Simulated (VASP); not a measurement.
Crystal: MgCdO.

```
CELL_PARAMETERS angstrom
3.17212 0.00000 0.00000
0.00000 3.17212 0.00000
0.00000 0.00000 6.70394
ATOMIC_POSITIONS crystal
Mg 0.00000 0.00000 0.50000
Cd 0.00000 0.00000 0.00000
O 0.50000 0.50000 0.00000
```

Base run:

```yaml
Program: VASP 6.6.1
Functional: PBE
Potentials_or_basis: VASP PAW PBE potentials, release 64 (Mg, Cd, O)
Cutoff: 520 eV
k_mesh: 6 × 6 × 4
Occupations: gaussian, width 0.1 eV
Spin: no spin polarisation
```

Its results: band gap on the k mesh zero (band 10 reaches 3.03 eV, above the bottom of band 11 at -0.53 eV); pressure 0.6 GPa.

Task: The run is repeated on the same cell with these changes: potentials or basis from VASP PAW PBE potentials, release 64 (Mg, Cd, O) to VASP PAW PBE potentials, release 64 (Mg_sv, Cd_sv_GW, O); cutoff from 520 eV to 600 eV; further incar settings from ALGO = Normal; EDIFF = 1e-07; NBANDS = 17 to ALGO = Normal; EDIFF = 1e-06; NBANDS = 25; valence electrons from 20 to 36. What comes out?

Result: Band gap on the k mesh zero (band 18 reaches 4.10 eV, above the bottom of band 19 at 0.53 eV); pressure -0.3 GPa.

Caveats: the cutoff is under 1.25 times the usual one of these potentials, so pressure, stress and relaxed cells hold a basis-set (Pulay) error (some runs).

A second look at the settings:

There is a fault in the input of one of the VASP runs behind these results (MgCdO, PBE, 6×6×4 mesh, Mg_sv Cd_sv_GW). ENCUT = 600 eV leaves little margin over the default cutoff (ENMAX) of the Mg_sv potential. An incomplete basis shows most in the stress, where it acts as a false pressure (Pulay stress), and so also in a relaxed cell. The usual choice for stresses is about 1.3 times the largest ENMAX.

So the calculation was run again with this line in the INCAR, and nothing else changed:

```
ENCUT = 650
```

|  | first run | second run |
| --- | --- | --- |
| pressure (GPa) | -0.32 | -0.25 |

Here the changes are small in absolute terms, which could only be known by checking.

Both runs used VASP 6.6.1, the later one in a build with local bug fixes that don't change this comparison. The second took 37 s on one core of an Intel Xeon 6975P-C, on a shared host.

The runs were launched with `mpirun -np 1 vasp_std > vasp.out`.
